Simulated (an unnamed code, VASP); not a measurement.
# Te2Mo: VASP beside the unnamed code, part 2 of 2

One calculation is typed for both programs; each brings its own data sets. How far apart do they land? The cell is taken from a series of runs on this material, whose earlier steps may have relaxed, scaled, displaced or heated it; both programs get it as it stands.

VASP 6.6.1 and the unnamed code.

So far: The starting structure; VASP: zone-centre phonons, PBEsol, pair 1.

### Step 3. The unnamed code: zone-centre phonons, PBEsol, pair 1

Level of this step: the unnamed code beside VASP: Kohn-Sham DFT, plane waves, PBEsol (unnamed code).

The unnamed code runs on its PAW soft_1 files.

The same cell, functional and mesh now go to the unnamed code, which takes its cutoff from its data sets.

input.yaml

```yaml
crystal:
  lattice:
    - [3.6306151308, 0.0, 0.0]
    - [-1.8153075654, 3.1442049346, 0.0]
    - [0.0, 0.0, 31.0]
  atoms:
    - { symbol: Mo, position: [0.3333333333, 0.6666666667, 0.3225806452] }
    - { symbol: Te, position: [0.6666666667, 0.3333333333, 0.3791090812] }
    - { symbol: Te, position: [0.6666666667, 0.3333333333, 0.2660522092] }
  periodic: [true, true, false]
kpoints:
  mp_grid: { grid: [9, 9, 1] }
hamiltonian:
  xc: pbesol
  pseudopotentials: { kind: paw, paw: { folder: soft_1 }, xc_functional: pbe }
scf:
  occupations: { method: fixed }
output:
  eigenvalues: true
phonons:
  method: dfpt
```

Launch:

```sh
$ dft run input.yaml --threads 4 --pin off --max-ram 16384MiB --backend cpu --events-out ev --progress --plain --runs-dir out
```

Numbers of over 12 decimals in the logs are rounded to 6 here.

What it wrote:

```text
Warning: crystal.symmetry: narrowed to the stabiliser of the run's FFT grids — unitary ops 12 → 6. A phonons.method: dfpt run fills in the rows of the dynamical matrix that it does not solve by its symmetry operations, which is exact only for operations that map its FFT grids onto themselves: filled in by any other, the frequencies could depend on the order in which like atoms are typed, or, by more than the grids' own error, on where the crystal sits among the grids' points. Excluded: 6 operations. The run can therefore solve more perturbations, solve them on more k-points, or both, and cost more. [rest of the remark cut]
Engine: dft, aarch64-unknown-linux-gnu
Pseudopotentials: kind: paw
Pseudopotential: Mo, paw, valence charge 14, recommended cutoff 420 eV (normal), soft_1/Mo.paw
Pseudopotential: Te, paw, valence charge 16, recommended cutoff 420 eV (normal), soft_1/Te.paw
Functional definition: PBEsol
  exchange = pbesol_x
  correlation = pbesol_c
Crystal: 3 atoms, lattice volume = 353.877 Å³
Basis set: ecut = 420 eV, 6775 PW (Γ), exchange–correlation on 50×50×432 points (8 copies of the dense FFT grid, shifted against one another)
Bands: 28, of which v1, the nominal top of the filled ones, is band 23 counted from 1 (22 counted from 0)
Symmetry: 12 space group operations
k-points: 25 of 81 (irreducible under 2 space group operations, time reversal used)
Non-local potential: Mo, projectors of the file, l = 0: 3, l = 1: 2, l = 2: 2, l = 3: 1
Non-local potential: Te, projectors of the file, l = 0: 2, l = 1: 2, l = 2: 2, l = 3: 1
PAW form: soft (Blöchl's): semilocal exchange-correlation on the pseudo side does not see the compensation charge
PAW frozen core: Mo, regenerated for the run's functional, and the local potential with it (the file was generated under x = pbe(κ = 0.804, μ = 0.219515), c = pbe(β = 0.066725))
PAW frozen core: Te, regenerated for the run's functional, and the local potential with it (the file was generated under x = pbe(κ = 0.804, μ = 0.219515), c = pbe(β = 0.066725))
PAW one-centre angular grid: Mo, 590 points (default); XC on 64 Gauss nodes
PAW one-centre angular grid: Te, 590 points (default); XC on 64 Gauss nodes
Initial density: superposition of atomic densities (neutral atoms: chi_scale 0, normalization atom)
Initial wavefunctions: pseudopotential atomic-orbital guess
Functional: x = pbesol(κ = 0.804, μ = 0.123457), c = pbesol(β = 0.046)
SCF iter   1: F=—  HF=-18702.148285 eV  |F-HF|=—  |Δ(HF+E_count)|=         —  Δρ=2.48e-2  dr2=3.07e0  ethr=3.10e-3  ⟨swp⟩=7.4  Hψ=3513  notcnv=0  defer=72
preconditioner: auto → Resta (q_TF=auto, 1.942 Å⁻¹)  ε∞=2.2  [insulator: Δε(μ)=0.882 eV  Ē_g=7.576 eV  n_scr=18 (ndim 8)  ℏωp=8.4 eV  f_vac=0.748  ε∞_Penn≈2.2  vacuum switching on, ρ_ref=4.2e-3 e/Å³]
SCF iter   2: F=—  HF=-18701.886215 eV  |F-HF|=—  |Δ(HF+E_count)|=   2.62e-1  Δρ=1.86e-2  dr2=4.22e0  ethr=3.10e-3  ⟨swp⟩=4.1  Hψ=1874  notcnv=0  defer=74
SCF iter   3: F=—  HF=-18701.453739 eV  |F-HF|=—  |Δ(HF+E_count)|=   4.32e-1  Δρ=9.37e-3  dr2=4.39e-1  ethr=3.10e-3  ⟨swp⟩=4.1  Hψ=1320  notcnv=0  defer=72
SCF iter   4: F=—  HF=-18701.382364 eV  |F-HF|=—  |Δ(HF+E_count)|=   7.14e-2  Δρ=2.78e-3  dr2=2.09e-2  ethr=9.53e-4  ⟨swp⟩=2.9  Hψ=1205  notcnv=0  defer=75
SCF iter   5: F=—  HF=-18701.377230 eV  |F-HF|=—  |Δ(HF+E_count)|=   5.13e-3  Δρ=5.94e-4  dr2=1.35e-3  ethr=4.54e-5  ⟨swp⟩=3.7  Hψ=1330  notcnv=0  defer=75
SCF iter   6: F=—  HF=-18701.377228 eV  |F-HF|=—  |Δ(HF+E_count)|=   1.72e-6  Δρ=1.23e-4  dr2=7.35e-5  ethr=2.95e-6  ⟨swp⟩=3.3  Hψ=1423  notcnv=0  defer=75
SCF iter   7: F=—  HF=-18701.377248 eV  |F-HF|=—  |Δ(HF+E_count)|=   1.97e-5  Δρ=1.71e-5  dr2=1.44e-6  ethr=1.60e-7  ⟨swp⟩=3.8  Hψ=1307  notcnv=0  defer=75
SCF iter   8: F=—  HF=-18701.377335 eV  |F-HF|=—  |Δ(HF+E_count)|=   8.72e-5  Δρ=6.55e-6  dr2=1.88e-7  ethr=3.13e-9  ⟨swp⟩=3.2  Hψ=1468  notcnv=0  defer=75
SCF iter   9: F=—  HF=-18701.377335 eV  |F-HF|=—  |Δ(HF+E_count)|=   1.72e-7  Δρ=2.47e-6  dr2=3.42e-8  ethr=4.09e-10  ⟨swp⟩=3.0  Hψ=1388  notcnv=0  defer=75
SCF iter  10: F=—  HF=-18701.377335 eV  |F-HF|=—  |Δ(HF+E_count)|=   1.38e-9  Δρ=3.06e-7  dr2=4.72e-10  ethr=7.43e-11  ⟨swp⟩=3.9  Hψ=1523  notcnv=0  defer=74
SCF iter  11: F=-18701.377335 eV  HF=-18701.377335 eV  |F-HF|=1.46e-11  |Δ(HF+E_count)|=  7.09e-10  Δρ=8.58e-8  dr2=3.71e-11  ethr=1.00e-12  ⟨swp⟩=29.1  Hψ=7873  notcnv=0
SCF 1 converged in 11 iterations: F = -18701.377335 eV  dr2 = 3.71e-11
  greatest PAW one-centre occupation: 0.998 electrons in one spin orbital (limit 2), on the Mo atom at site 0 (counted from 0), in its partial waves of l = 0
DFPT response loops at Γ: preconditioner auto → none (the input reference at scf.mixing.eps_inf says where Resta's filter doesn't serve); β = 0.50; Broyden in place of MSR1
SCF converged after 11 iterations
Free energy (F): -18701.377335 eV
Harris-Foulkes:  -18701.377335 eV  (|F-HF|=1.46e-11)
Internal energy: -18701.377335 eV  (E = F + TS)
E sigma→0 (E₀):  -18701.377335 eV
Fermi energy:    -5.108519 eV
--- Per-component energies (eV) ---
  E_band       = -1365.100319
  E_kinetic    = 766.286473
  E_local      = -104140.903831  (includes V_loc(G=0)·N_el)
  E_nonlocal   = 289.018372
  E_hartree    = 51548.972535
  E_xc         = -417.113213
  E_vxc        = -421.532107  (∫ρ·V_xc dr)
  E_paw        = -12343.158668  (= ΣΔE_a)
  E_vpaw       = -955.914088  (= ΣTr[D̂ρ^β])
  E_aug_tail   = 0.000213  (compensation charges beyond the density's cutoff)
  E_ewald      = 45594.561862
  E_core_change = 0.958922  (= ΣΔE_core)
  E_smearing   = -0.000000  (= −TS)
  E_closure    = -0.000000  (closes the sum)
  Σ components = -18701.377335   (vs F -18701.377335, Δ=0.00e0)
--- Band table (eV; the first three rows and the last of 25) ---
  k-point 0: bands = [... 19 lower, -6.4007, -6.0849, -6.0849, -5.2416, -2.1762, -2.1762, -1.8578, -1.8578, ... 1 higher]
  k-point 1: bands = [... 19 lower, -6.7850, -6.2898, -5.7704, -5.3028, -2.7027, -2.5924, -2.1820, -2.0160, ... 1 higher]
  k-point 2: bands = [... 19 lower, -6.7308, -6.4407, -5.8823, -5.6023, -3.3631, -2.9418, -2.8393, -1.7135, ... 1 higher]
  k-point 24: bands = [... 19 lower, -7.7096, -7.2335, -6.0692, -5.5451, -3.6203, -3.5746, -2.8981, -1.5111, ... 1 higher]
--- Phonons (Γ-DFPT): 6 representative perturbations + reference, on 25 of 81 k-points (Σ response iterations 25) ---
  ASR residual: 4.242e-4 → 0.000e0 eV/Å²; symmetrization residual: 8.822e-5 eV/Å²
  The last average, over the group as it would stand without the narrowing to the FFT grids, took up to 2.308e-5 eV/Å² of the zone centre's force constants
  ASR residual per site (eV/Å²): 4.24e-4 6.63e-5 1.12e-4
  Γ frequencies (cm⁻¹): 0.00 0.00 0.00 115.39 115.39 172.52 230.38 230.38 287.57
  non-analytic LO–TO correction: not included (Born effective charges unavailable; polar crystals: no LO–TO splitting at Γ)
```

Run time: 61 s. Hardware: 4 threads of Arm Neoverse V1, shared host; peak memory 1.3 GiB.

### Step 4. Side by side

Known differences besides the potentials themselves: fixed occupations in the unnamed code, narrow Gaussian smearing in VASP; the unnamed code cuts the interaction across the vacuum, VASP repeats the sheet with a dipole correction (LDIPOL); the data sets hold 46 valence electrons in the unnamed code (on its PAW soft_1 files) and 26 in VASP; the cutoff is 420 eV in the unnamed code and 500 eV in VASP; the unnamed code makes its cores anew for this functional, VASP keeps those of its PBE data sets. Total energies have different zeros and are not compared.

Both answers:

```tsv
quantity	unnamed code	VASP	difference
frequency 1 of the sorted lists (cm⁻¹)	0.0	-105.9	+105.9
```

That frequency is where the two lists differ most. Here are all the zone-centre modes by rising frequency (cm⁻¹; imaginary ones negative). Three are rigid translations and should lie at zero:

```tsv
program	modes
unnamed code	0.0, 0.0, 0.0, 115.4, 115.4, 172.5, 230.4, 230.4, 287.6
VASP	-105.9, 0.0, 0.0, 115.5, 115.5, 173.2, 230.4, 230.4, 376.8
```

Not compared: the zone-centre modes one by one (VASP has an acoustic mode far from zero). Where the cell holds vacuum, a pressure given here is an average over it and none of the material.

### Step 5. VASP: zone-centre phonons, PBEsol, pair 2

Second derivatives magnify differences that forces hide, and they need a tight electronic threshold.

INCAR

```
SYSTEM = Te2Mo
PREC = Accurate
ENCUT = 500
EDIFF = 1E-08
NELM = 120
ISMEAR = 0
SIGMA = 0.01
LREAL = .FALSE.
ALGO = Normal
GGA = PS
NBANDS = 19
LASPH = .TRUE.
LORBIT = 11
LWAVE = .FALSE.
LCHARG = .FALSE.
ISIF = 2
LDIPOL = .TRUE.
IDIPOL = 3
DIPOL = 0.5 0.5 0.323
LVHAR = .TRUE.
IBRION = 8
GGA_COMPAT = .FALSE.
EFERMI = MIDGAP
NELMDL = -8
KPAR = 2
```

POSCAR

```
Te2Mo
1.0
    3.6655248917      0.0000000000      0.0000000000
   -1.8327624458      3.1744376744      0.0000000000
    0.0000000000      0.0000000000     31.0000000000
Mo Te
1 2
Direct
    0.3333333333      0.6666666667      0.3225806452
    0.6666666667      0.3333333333      0.3787314982
    0.6666666667      0.3333333333      0.2664297922
```

KPOINTS

```
Automatic mesh
0
Gamma
9 9 1
0 0 0
```

The projector-augmented-wave data sets are Mo_sv and Te (PBE family, release 64).

Launch:

```sh
$ mpirun -np 2 vasp_std
```

What it wrote:

```text
[banner, memory and clock lines left out]
running    2 mpi-ranks, on    1 nodes
[...]
[... a notice as in an earlier step ...]

 LDA part: xc-table for (Slater+PW92), standard interpolation
 POSCAR, INCAR and KPOINTS ok, starting setup
[...]
entering main loop
       N       E                     dE             d eps       ncg     rms          rms(c)
DAV:   1     0.124526786880E+03    0.12453E+03   -0.11598E+04   648   0.942E+02
DAV:   2    -0.896006540384E+01   -0.13349E+03   -0.13106E+03   664   0.181E+02
DAV:   3    -0.200165630418E+02   -0.11056E+02   -0.10973E+02   637   0.463E+01
DAV:   4    -0.202527154779E+02   -0.23615E+00   -0.23482E+00   651   0.708E+00
[...]
DAV:  29    -0.194493951212E+02   -0.20456E-07    0.32988E-09   314   0.345E-05    0.498E-05
DAV:  30    -0.194493951344E+02   -0.13264E-07    0.32678E-09   278   0.378E-05    0.514E-06
DAV:  31    -0.194493951364E+02   -0.19691E-08    0.33650E-09   291   0.126E-05
   1 F= -.19449395E+02 E0= -.19449395E+02  d E =0.000000E+00
[...]
RMM:  10    -0.390788044525E-01    0.60802E-07    0.27984E-08  3033   0.687E-05    0.285E-05
RMM:  11    -0.390787841631E-01    0.20289E-07   -0.83876E-09  2786   0.214E-05    0.699E-06
RMM:  12    -0.390787791403E-01    0.50228E-08   -0.51791E-09  3029   0.850E-06    0.236E-06
 first order change of Fermi-energy   0.17349E-03
 force on displaced ion       2 direction 1 :  -6.393  -0.000   0.000
 Linear response progress:
  Degree of freedom:   4/  4
       N       E                     dE             d eps       ncg     rms          rms(c)
RMM:   1    -0.108286587194E+00   -0.10829E+00   -0.32551E-02  1179   0.151E+00
RMM:   2    -0.808831952789E-01    0.27403E-01   -0.13990E-02   773   0.513E-01    0.308E-01
RMM:   3    -0.761045256227E-01    0.47787E-02   -0.16941E-02   766   0.388E-01    0.193E-01
RMM:   4    -0.751362418051E-01    0.96828E-03   -0.84764E-04   719   0.141E-01    0.101E-01
[...]
RMM:  24    -0.754765192161E-01   -0.33768E-07   -0.89134E-09   563   0.450E-06    0.684E-07
RMM:  25    -0.754765376551E-01   -0.18439E-07   -0.43624E-09   546   0.417E-06    0.356E-07
RMM:  26    -0.754765425415E-01   -0.48864E-08   -0.23606E-09   426   0.375E-06    0.260E-07
 first order change of Fermi-energy   0.13851E+01
 force on displaced ion       2 direction 3 :  -0.000  -0.000  -7.054
 Linear response finished
```

Hardware: 2 MPI ranks of Intel Xeon Platinum 8375C at 2.90GHz (Ice Lake), shared host.

OUTCAR, selected parts (step 5):

```text
  Total       -3.2822213     -3.2822213      0.1001298     -0.0000000      0.0000000      0.0000000
  in kB      -14.5785313    -14.5785313      0.4447430     -0.0000000      0.0000000      0.0000000
  external PRESSURE =      -9.5707732 kB  Pullay stress =       0.0000000 kB

 POSITION                                       TOTAL-FORCE (eV/Angst)
 -----------------------------------------------------------------------------------
     -0.00000      2.11629     10.00000         0.000000      0.000000     -0.000000
      1.83276      1.05815     11.74068         0.000000     -0.000000      0.031141
      1.83276      1.05815      8.25932        -0.000000     -0.000000     -0.031141
 -----------------------------------------------------------------------------------
    total drift:                                0.000000     -0.000000     -0.000012

[... 1 part as in an earlier step ...]

[... 1 further part left out ...]
```

### Step 6. The unnamed code: zone-centre phonons, PBEsol, pair 2

The same cell, functional and mesh now go to the unnamed code, which takes its cutoff from its data sets.

The cell is taken from a series of runs on this material, whose earlier steps may have relaxed, scaled, displaced or heated it; both programs get it as it stands.

input.yaml, the sections that differ from step 3:

```yaml
crystal:
  lattice:
    - [3.6655248917, 0.0, 0.0]
    - [-1.8327624458, 3.1744376744, 0.0]
    - [0.0, 0.0, 31.0]
  atoms:
    - { symbol: Mo, position: [0.3333333333, 0.6666666667, 0.3225806452] }
    - { symbol: Te, position: [0.6666666667, 0.3333333333, 0.3787314982] }
    - { symbol: Te, position: [0.6666666667, 0.3333333333, 0.2664297922] }
  periodic: [true, true, false]
# kpoints, hamiltonian, scf, output, phonons: as in step 3
```

Launch:

```sh
$ dft run input.yaml --threads 4 --pin off --max-ram 16384MiB --backend cpu --events-out ev --progress --plain --runs-dir out
```

What it wrote:

```text
[...]
Crystal: 3 atoms, lattice volume = 360.715 Å³
Basis set: ecut = 420 eV, 6991 PW (Γ), exchange–correlation on 50×50×432 points (8 copies of the dense FFT grid, shifted against one another)
Bands: 28, of which v1, the nominal top of the filled ones, is band 23 counted from 1 (22 counted from 0)
Symmetry: 12 space group operations
[...]
k-point 2: bands = [... 19 lower, -6.7827, -6.5361, -5.8521, -5.5853, -3.3848, -3.0035, -2.9259, -1.8127, ... 1 higher]
  k-point 24: bands = [... 19 lower, -7.6830, -7.2416, -6.0483, -5.5961, -3.7163, -3.6117, -2.9274, -1.5750, ... 1 higher]
[...]
ASR residual: 1.165e-4 → 0.000e0 eV/Å²; symmetrization residual: 6.145e-5 eV/Å²
[...]
ASR residual per site (eV/Å²): 1.16e-4 5.57e-5 3.92e-5
  Γ frequencies (cm⁻¹): 0.00 0.00 0.00 114.31 114.31 172.26 227.55 227.55 284.80
[...]
[key lines of the parts left out:]
SCF converged after 11 iterations
Free energy (F): -18701.319629 eV
Fermi energy:    -5.158053 eV
```

It took 61 s on 4 threads of Arm Neoverse V1, shared host; peak memory 1.3 GiB.

### Step 7. Differences

What differs besides the data sets and the points named for the pairs above, as far as they apply: the data sets hold 46 valence electrons in the unnamed code (on its PAW soft_1 files) and 26 in VASP. Total energies have different zeros and are not compared.

Both answers:

```tsv
quantity	unnamed code	VASP	difference
frequency 1 of the sorted lists (cm⁻¹)	0.0	-104.9	+104.9
```

That frequency is where the two lists differ most. Here are all the zone-centre modes by rising frequency (cm⁻¹; imaginary ones negative). Three are rigid translations and should lie at zero:

```tsv
program	modes
unnamed code	0.0, 0.0, 0.0, 114.3, 114.3, 172.3, 227.6, 227.6, 284.8
VASP	-104.9, 0.0, 0.0, 114.4, 114.4, 173.0, 227.6, 227.6, 373.2
```

Not compared: the zone-centre modes one by one (VASP has an acoustic mode far from zero). Where the cell holds vacuum, a pressure given here is an average over it and none of the material.

### Step 8. What came out

```yaml
difference_in_frequency_1_of_the_sorted_lists_zone_centre_phonons_pbesol_pair_1: 106 cm⁻¹
difference_in_frequency_1_of_the_sorted_lists_zone_centre_phonons_pbesol_pair_2: 105 cm⁻¹
```

The difference in frequency 1 of the sorted lists is 106 cm⁻¹ (zone-centre phonons, PBEsol, pair 1). The data sets hold unlike numbers of valence electrons (46 in the unnamed code and 26 in VASP), so part of the differences may come from the potentials. What causes the difference of the zone-centre phonons, PBEsol, pair 1 pair stays open here. What causes the difference of the zone-centre phonons, PBEsol, pair 2 pair stays open here. How closely two codes agree says nothing of how well the functional describes the real material.

### Correction: the dipole correction in a response run

The input of VASP's phonon run in step 5 combines linear response (IBRION = 8) with the dipole correction (LDIPOL). VASP doesn't warn of that, but in this version the combination can spoil the modes that move atoms along the normal. The modes show it: a free slab can be moved in any direction at no cost, so three of them must be zero, yet only two lie within 10 cm⁻¹ of zero.

The rerun leaves the dipole correction out. Changes to INCAR:

```diff
-LDIPOL = .TRUE.
-IDIPOL = 3
-DIPOL = 0.5 0.5 0.323
-LVHAR = .TRUE.
```

VASP rounds the bands to 20 for these ranks. The runs of the test:

| run | LDIPOL |
| --- | --- |
| first run | on |
| rerun | off |
| finite displacements | on |

The modes in cm⁻¹, with imaginary ones negative and each column sorted, so that a row need not be the same vibration throughout:

| no. | first run | rerun | finite displacements | unnamed code, unchanged |
| --- | --- | --- | --- | --- |
| 1 | -104.9 | 0.0 | 0.0 | 0.0 |
| 2 | 0.0 | 0.0 | 0.0 | 0.0 |
| 3 | 0.0 | 0.0 | 0.0 | 0.0 |
| 4 | 114.4 | 114.4 | 114.4 | 114.3 |
| 5 | 114.4 | 114.4 | 114.4 | 114.3 |
| 6 | 173.0 | 173.0 | 173.0 | 172.3 |
| 7 | 227.6 | 227.6 | 227.6 | 227.6 |
| 8 | 227.6 | 227.6 | 227.6 | 227.6 |
| 9 | 373.2 | 285.5 | 285.7 | 284.8 |

Finite displacements (IBRION = 6) are an independent check, and do work with the dipole correction. Row by row, the rerun and that check differ by at most 0.2 cm⁻¹. The first run was on 2 MPI ranks of Intel Xeon Platinum 8375C at 2.90GHz (Ice Lake), shared host. The new runs used another build of VASP 6.6.1, on 8 MPI ranks of AMD EPYC (Zen 4) in a virtual machine, shared host.

Other runs of this study shared this setting, and were rerun too (modes are numbered from the lowest):

| run | quantity | first | rerun |
| --- | --- | --- | --- |
| PBEsol phonon run, first cell vector 3.631 Å | mode 1 (cm⁻¹) | -105.9 | 0.0 |
|  | mode 9 (cm⁻¹) | 376.8 | 288.4 |

Row by row, the first run and the rerun differ most at no. 1 (-104.9 against 0.0 cm⁻¹) and no. 9 (373.2 against 285.5 cm⁻¹). Row by row, the rerun and the unnamed code differ by at most 0.8 cm⁻¹. These values supersede the first ones. Other numbers and conclusions above still rest on the first settings, and may be off too.

[Lines on the potential files, build, host, timing and source positions are cut from VASP's logs without a mark.]

[Logs are printed without paths, hosts, clocks, repeated set-up lines and the standing remarks that a program may print on its own settings, such as how far it seeks lower states.]

[Hosts, paths, dates, database ids (printed as entryN), source tags and the programs' standing remarks are cut or masked in the printed files.]

[VASP runs that did not converge can be left out without a line of their own.]
